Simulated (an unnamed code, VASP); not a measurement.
# SiC in two plane-wave programs, part 2 of 2

One calculation is typed for both programs; each brings its own data sets. How far apart do they land? The cell is taken from a series of runs on this material, whose earlier steps may have relaxed, scaled, displaced or heated it; both programs get it as it stands.

VASP 6.6.1 and the unnamed code.

So far: The starting structure; VASP: G0W0 gap, PBE.

### Step 3. The unnamed code: G0W0 gap, PBE

Level of this step: the unnamed code beside VASP: G0W0 on Kohn-Sham DFT, plane waves, PBE (unnamed code).

The unnamed code runs on its default PAW (the set named soft_2) files.

The same cell, functional and mesh now go to the unnamed code, which takes its cutoff from its data sets.

input.yaml reads:

```yaml
crystal:
  lattice:
    - [3.0941148189, 0.0, 0.0]
    - [-1.5470574094, 2.6795820354, 0.0]
    - [0.0, 0.0, 10.1294988414]
  atoms:
    - { symbol: Si, position: [0.6666666667, 0.3333333333, 0.9378491685] }
    - { symbol: Si, position: [0.3333333333, 0.6666666667, 0.4378491685] }
    - { symbol: Si, position: [0.0, 0.0, 0.6878957606] }
    - { symbol: Si, position: [0.0, 0.0, 0.1878957606] }
    - { symbol: C, position: [0.6666666667, 0.3333333333, 0.749803259] }
    - { symbol: C, position: [0.3333333333, 0.6666666667, 0.249803259] }
    - { symbol: C, position: [0.0, 0.0, 0.5004508118] }
    - { symbol: C, position: [0.0, 0.0, 0.0004508118] }
kpoints:
  mp_grid: { grid: [6, 6, 2] }
hamiltonian:
  xc: pbe
scf:
  occupations: { method: fixed }
gw:
  n_empty_bands: 250
  ecut_chi: 120
  qp_bands: [v2, c2]
  qp_kpoints: band_edges
  screening: { model: contour_deformation }
```

Launch:

```console
$ dft run input.yaml --threads 3 --pin off --max-ram 92160MiB --backend cuda --events-out ev --progress --plain --runs-dir out --devices 1 --max-vram 13GiB
```

Numbers of over 12 decimals in the logs are rounded to 6 here.

The program printed:

```text
GPUs: using 1 of 1 available (devices: 1).
Engine: dft, x86_64-unknown-linux-gnu
Pseudopotentials: kind: paw
Pseudopotential: Si, paw, valence charge 4, recommended cutoff 420 eV (normal), Si.paw
Pseudopotential: C, paw, valence charge 4, recommended cutoff 420 eV (normal), C.paw
Functional definition: PBE
  parameter kappa = 0.804
  parameter beta = 0.066725
  exchange = pbe_x(kappa = kappa, mu = beta*pi^2/3)
  correlation = pbe_c(beta = beta)
device memory: the entry about to start is reckoned to put 0.8 GiB on a device that reports 37.1 GiB free (of which the cap on the GPU budget leaves the run 13.0 GiB)
GPU FFT provider: cuFFT
GPU libraries: cuBLAS 13.8.2, cuFFT 12.4.0, cuSOLVER 12.3.4
Crystal: 8 atoms, lattice volume = 83.983 Å³
Basis set: ecut = 420 eV, 1629 PW (Γ)
Bands: 24, of which v1, the nominal top of the filled ones, is band 16 counted from 1 (15 counted from 0)
Symmetry: 12 space group operations
Space group: P63mc (ITA 186), of the structure as read, at distance tolerance 4.4e-5 Å
k-points: 14 of 72
Non-local potential: Si, projectors of the file, l = 0: 2, l = 1: 2, l = 2: 2
Non-local potential: C, projectors of the file, l = 0: 2, l = 1: 2, l = 2: 1
PAW form: soft (Blöchl's): semilocal exchange-correlation on the pseudo side does not see the compensation charge
PAW one-centre angular grid: Si, 110 points (default); XC on 64 Gauss nodes
PAW one-centre angular grid: C, 110 points (default); XC on 64 Gauss nodes
Initial density: superposition of atomic densities (neutral atoms: chi_scale 0, normalization atom), corrected by the library's trained network
Initial wavefunctions: pseudopotential atomic-orbital guess
GPU buffer pool allocated for 41472 grid points (all kernels)
GPU transforms: local potential and band sums: pruned to the plane-wave sphere, on 24×24×72
Functional: x = pbe(κ = 0.804, μ = 0.219515), c = pbe(β = 0.066725)
SCF iter   1: F=—  HF=-3548.624384 eV  |F-HF|=—  |Δ(HF+E_count)|=         —  Δρ=2.52e-3  dr2=5.49e-3  ethr=1.77e-3  ⟨swp⟩=4.4  Hψ=1581  notcnv=0  defer=80
preconditioner: auto → none  [insulator: Δε(μ)=2.196 eV  Ē_g=11.844 eV  n_scr=6 (ndim 8)  ℏωp=22.9 eV  f_vac=0.000  ε∞_Penn≈4.7]
SCF iter   2: F=—  HF=-3548.624042 eV  |F-HF|=—  |Δ(HF+E_count)|=   3.42e-4  Δρ=9.31e-4  dr2=4.05e-4  ethr=1.72e-5  ⟨swp⟩=2.3  Hψ=688  notcnv=0  defer=84
SCF iter   3: F=—  HF=-3548.624143 eV  |F-HF|=—  |Δ(HF+E_count)|=   1.01e-4  Δρ=4.22e-4  dr2=6.12e-5  ethr=1.26e-6  ⟨swp⟩=2.0  Hψ=478  notcnv=0  defer=84
SCF iter   4: F=—  HF=-3548.624246 eV  |F-HF|=—  |Δ(HF+E_count)|=   1.03e-4  Δρ=1.49e-4  dr2=2.04e-5  ethr=1.91e-7  ⟨swp⟩=2.0  Hψ=491  notcnv=0  defer=75
SCF iter   5: F=—  HF=-3548.624247 eV  |F-HF|=—  |Δ(HF+E_count)|=   1.05e-6  Δρ=2.76e-5  dr2=2.83e-7  ethr=6.38e-8  ⟨swp⟩=2.1  Hψ=444  notcnv=0  defer=82
SCF iter   6: F=-3548.624248 eV  HF=-3548.624248 eV  |F-HF|=3.59e-8  |Δ(HF+E_count)|=   7.57e-7  Δρ=6.54e-6  dr2=2.69e-8  ethr=3.13e-10  ⟨swp⟩=9.4  Hψ=1502  notcnv=0
SCF 1 converged in 6 iterations: F = -3548.624248 eV  dr2 = 2.69e-8
  greatest PAW one-centre occupation: 0.643 electrons in one spin orbital (limit 2), on the C atom at site 5 (counted from 0), in its partial waves of l = 0
device memory: the entry about to start is reckoned to put 0.9 GiB (of the 0.9 GiB reckoned in all, the device holds 0.1 GiB already) on a device that reports 34.2 GiB free (of which the cap on the GPU budget leaves the run 12.9 GiB)
NSCF: frozen V_eff on 14 k-points, pencils in batches of 32, up to order 96
the band table was solved once the SCF had ended and its energy, with any forces and stress, was formed, with the checks that follow a solve (1576 applications of the Hamiltonian). They found nothing against the state; the energy, forces and stress were not computed again (output.eigenvalues in the input reference)
device memory: the entry about to start is reckoned to put 4.7 GiB on a device that reports 34.0 GiB free (of which the cap on the GPU budget leaves the run 13.0 GiB)
NSCF: frozen V_eff on 14 k-points
G₀W₀ screening: q 1/14
[... further progress lines ...]
SCF converged after 6 iterations
Free energy (F): -3548.624248 eV
Harris-Foulkes:  -3548.624248 eV  (|F-HF|=3.59e-8)
Internal energy: -3548.624248 eV  (E = F + TS)
E sigma→0 (E₀):  -3548.624248 eV
Fermi energy:    9.367197 eV
--- Per-component energies (eV) ---
  E_band       = 110.235155
  E_kinetic    = 539.920395
  E_local      = -422.947817  (includes V_loc(G=0)·N_el)
  E_nonlocal   = 206.575282
  E_hartree    = 129.733860
  E_xc         = -421.027076
  E_vxc        = -436.203252  (∫ρ·V_xc dr)
  E_paw        = -2448.087981  (= ΣΔE_a)
  E_vpaw       = -36.576630  (= ΣTr[D̂ρ^β])
  E_aug_tail   = 0.000048  (compensation charges beyond the density's cutoff)
  E_ewald      = -1132.790960
  E_smearing   = -0.000000  (= −TS)
  E_closure    = -0.000000  (closes the sum)
  Σ components = -3548.624248   (vs F -3548.624248, Δ=0.00e0)
--- Band table (eV; the first three rows and the last of 14) ---
  k-point 0: bands = [... 12 lower, 8.7853, 9.3165, 9.3672, 9.3672, 14.3205, 14.8999, 15.4678, 15.5384, ... 4 higher]
  k-point 1: bands = [... 12 lower, 9.1614, 9.1614, 9.1614, 9.1614, 14.5288, 14.5288, 15.9682, 15.9682, ... 4 higher]
  k-point 2: bands = [... 12 lower, 8.1513, 8.2119, 8.9840, 9.1198, 14.0801, 14.7611, 15.0214, 16.0553, ... 4 higher]
  k-point 13: bands = [... 12 lower, 6.6359, 6.6359, 6.9419, 6.9419, 12.6043, 12.6043, 15.9574, 15.9574, ... 4 higher]
--- G₀W₀: contour deformation, 6 samples at zero and on the imaginary axis and 1 off it, 72 q-points, 250 empty bands' worth ---
  eigenvalues of the whole cell's RPA ε∞ on this k-mesh (on a slab, of 1 + 4πα/V) = 6.9758, 7.0662, 7.0662; static W/v taken at q = 0 is 0.142023
  gw.qp_kpoints: band_edges: 10 of 14 stored k-points solved, in 1 pass; an edge of the gap read off the rows below is read off those points alone
    valence top: of the k-points left out ik 8 came nearest to being solved in a further pass, in band 16 (counted from 1, as in the quasiparticle table): it holds the edge there only if its correction is more favourable than any solved in that band by at least 0.926 eV; those differ by 0.202 eV
    conduction bottom: of the k-points left out ik 10 came nearest to being solved in a further pass, in band 17 (counted from 1, as in the quasiparticle table): it holds the edge there only if its correction is more favourable than any solved in that band by at least 1.075 eV; those differ by 0.273 eV
    ik  band        ε_KS         Σx   Σc(E_QP)       V_xc       Z   E_QP_lin       E_QP  E_QP is
     0    15      9.3672   -18.2707     2.0915   -15.7112  0.7890     8.8976     8.8992  root
     0    16      9.3672   -18.2707     2.0915   -15.7112  0.7890     8.8976     8.8992  root
     0    17     14.3205    -9.1175    -4.7354   -14.4250  0.8018    14.8952    14.8926  root
     0    18     14.8999    -8.9332    -4.8698   -14.3962  0.7991    15.4963    15.4931  root
     1    15      9.1614   -18.3075     2.1492   -15.6700  0.7883     8.6715     8.6732  root
     1    16      9.1614   -18.3075     2.1492   -15.6700  0.7883     8.6715     8.6732  root
     1    17     14.5288    -9.0576    -4.7792   -14.4165  0.8010    15.1112    15.1085  root
     1    18     14.5288    -9.0576    -4.7792   -14.4165  0.8010    15.1112    15.1085  root
     2    15      8.9840   -18.2029     2.1133   -15.5948  0.7881     8.4875     8.4893  root
     2    16      9.1198   -18.4039     2.1646   -15.7484  0.7881     8.6273     8.6290  root
     2    17     14.0801    -7.4883    -4.6531   -12.6090  0.8071    14.5496    14.5478  root
     2    18     14.7611    -7.5198    -4.8004   -12.8297  0.8021    15.2729    15.2706  root
     3    15      8.8117   -18.3600     2.2391   -15.5999  0.7871     8.2887     8.2908  root
     3    16      8.8117   -18.3600     2.2391   -15.5999  0.7871     8.2887     8.2908  root
     3    17     14.2324    -7.5266    -4.6910   -12.6924  0.8062    14.7091    14.7071  root
     3    18     14.2324    -7.5266    -4.6910   -12.6924  0.8062    14.7091    14.7071  root
     4    15      8.0094   -17.9584     2.2893   -15.0952  0.7850     7.4327     7.4354  root
     4    16      8.5267   -18.5006     2.3373   -15.6173  0.7856     7.9784     7.9807  root
     4    17     12.3428    -7.4671    -4.2470   -12.0741  0.8138    12.7036    12.7027  root
     4    18     12.5961    -7.1211    -4.3038   -11.7829  0.8116    12.9550    12.9541  root
     5    15      8.1270   -18.4139     2.4334   -15.3982  0.7840     7.5419     7.5448  root
     5    16      8.1270   -18.4139     2.4334   -15.3982  0.7840     7.5419     7.5448  root
     5    17     12.5547    -7.3294    -4.2992   -11.9926  0.8127    12.9195    12.9186  root
     5    18     12.5547    -7.3294    -4.2992   -11.9926  0.8127    12.9195    12.9186  root
[...]
12    15      6.5327   -17.7999     2.7046   -14.4066  0.7754     5.8388     5.8440  root
    12    16      7.7054   -18.5858     2.5349   -15.4471  0.7814     7.0983     7.1016  root
    12    17     13.3359    -7.0372    -4.3550   -11.7827  0.8088    13.7275    13.7264  root
    12    18     13.3359    -7.0372    -4.3550   -11.7827  0.8088    13.7275    13.7264  root
    13    15      6.9419   -18.2289     2.7054   -14.8535  0.7769     6.2672     6.2719  root
    13    16      6.9419   -18.2289     2.7054   -14.8535  0.7769     6.2672     6.2719  root
    13    17     12.6043    -6.7947    -4.2673   -11.4020  0.8150    12.9450    12.9442  root
    13    18     12.6043    -6.7947    -4.2673   -11.4020  0.8150    12.9450    12.9442  root
```

Run time: 28 s. Hardware: 1 × NVIDIA H100 80GB HBM3 (shared by up to 6 runs) with 3 threads of AMD EPYC 7R13 (Zen 3), shared host; peak memory 1.3 GiB.

### Step 4. Differences

Known differences besides the potentials themselves: fixed occupations in the unnamed code, narrow Gaussian smearing in VASP; the cutoff is 420 eV in the unnamed code and 440 eV in VASP; VASP leaves aspherical gradient terms in its spheres out (LASPH is not set), the unnamed code keeps them; the unnamed code integrates over frequency by contour deformation, VASP on a grid of NOMEGA points; the unnamed code's G0W0 levels solve the quasiparticle equation, VASP's are linearised. Total energies have different zeros and are not compared.

Both answers:

| quantity | unnamed code | VASP | difference |
| --- | --- | --- | --- |
| G0W0 gap on the mesh (eV) | 3.00 | 2.97 | +0.03 |
| Kohn-Sham gap under it (eV) | 2.22 | 2.22 | 0.00 |

### Step 5. Summary of results

| Item | Value |
| --- | --- |
| difference in G0W0 gap on the mesh (G0W0 gap, PBE) | 0.028 eV |

What this shows: The difference in G0W0 gap on the mesh is 0.028 eV (G0W0 gap, PBE). Such differences can come from data sets, numerical settings and the points named under the comparisons, not from the functional's error against experiment.

[Lines on the potential files, build, host, timing and source positions are cut from VASP's logs without a mark.]

[Logs are printed without paths, hosts, clocks, repeated set-up lines and the standing remarks that a program may print on its own settings, such as how far it seeks lower states.]

[Hosts, paths, dates, database ids (printed as entryN), source tags and the programs' standing remarks are cut or masked in the printed files.]
